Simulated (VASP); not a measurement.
The system is Ba3Mg.

```
Ba Mg
1.0
     5.04822    0.00000    0.00000
     0.00000    5.04822    0.00000
     0.00000    0.00000    5.04822
Ba Mg
3 1
Direct
  0.00000 0.50000 0.50000
  0.50000 0.00000 0.50000
  0.50000 0.50000 0.00000
  0.00000 0.00000 0.00000
```

```yaml
Program: VASP 6.6.1
Task: relaxation of cell and atoms
Functional: PBE
Potentials_or_basis: VASP PAW PBE potentials, release 64 (Ba_sv, Mg_sv)
Cutoff: 600 eV
k_mesh: 4 × 4 × 4
Occupations: gaussian, width 0.1 eV
Spin: no spin polarisation
```

At the start: pressure 11.1 GPa; volume 32.16 Å³/atom.

**Question.** How do energy, volume and symmetry change on relaxing?

**Answer.** Over 4 steps the energy falls by 428.5 meV/atom and the volume is 46.68 Å³/atom (+45.1 %); space group Pm-3m (No. 221, to 0.1 Å) before and after.

The path:
```csv
step,energy change (eV),largest force (eV/Å),pressure (GPa),volume (Å³)
1,0.0000,0.0000,11.09,128.65
2,-1.6491,0.0000,1.71,174.73
3,-1.6863,0.0000,-1.06,195.32
4,-1.7140,0.0000,0.05,186.71
```

Final structure:
```xyz
4
Lattice="5.7155 0.0000 0.0000 0.0000 5.7155 0.0000 0.0000 0.0000 5.7155" Properties=species:S:1:pos:R:3 pbc="T T T"
Ba    0.0000    2.8578    2.8578
Ba    2.8578    0.0000    2.8578
Ba    2.8578    2.8578    0.0000
Mg    0.0000    0.0000    0.0000
```

Caveat: the cutoff is under 1.25 times the usual one of these potentials, so pressure, stress and relaxed cells hold a basis-set (Pulay) error; the volume moved by over 15 % at a fixed basis, so the end points are rough.

Follow-up:

There is a fault in the input of the VASP run above. ENCUT = 600 eV leaves little margin over the default cutoff (ENMAX) of the Mg_sv potential. An incomplete basis shows most in the stress, where it acts as a false pressure (Pulay stress), and so also in a relaxed cell. The usual choice for stresses is about 1.3 times the largest ENMAX.

So the calculation was run again with this line in the INCAR, all else as before:

```
ENCUT = 650
```

|  | first run | second run |
| --- | --- | --- |
| relaxed volume per atom (Å³) | 46.68 | 48.64 |
| relaxed length of the first cell vector (Å) | 5.716 | 5.795 |

With the change the relaxed volume per atom grows by 1.96 Å³ (4.2 %). As far as this setting goes, the second run's values are the better ones. But the second run ends far from its input cell, whose plane waves it kept, so it should be relaxed again from there. The other settings and the input cell are as before, and weren't tested.

Both runs used VASP 6.6.1, the later one in a build with local bug fixes that don't change this comparison. The second took 109 s on one core of an Intel Xeon Platinum 8375C, on a shared host.

The run was started with:

```sh
cat potpaw_PBE.64/Ba_sv/POTCAR potpaw_PBE.64/Mg_sv/POTCAR > POTCAR
mpirun -np 1 vasp_std > vasp.out
```
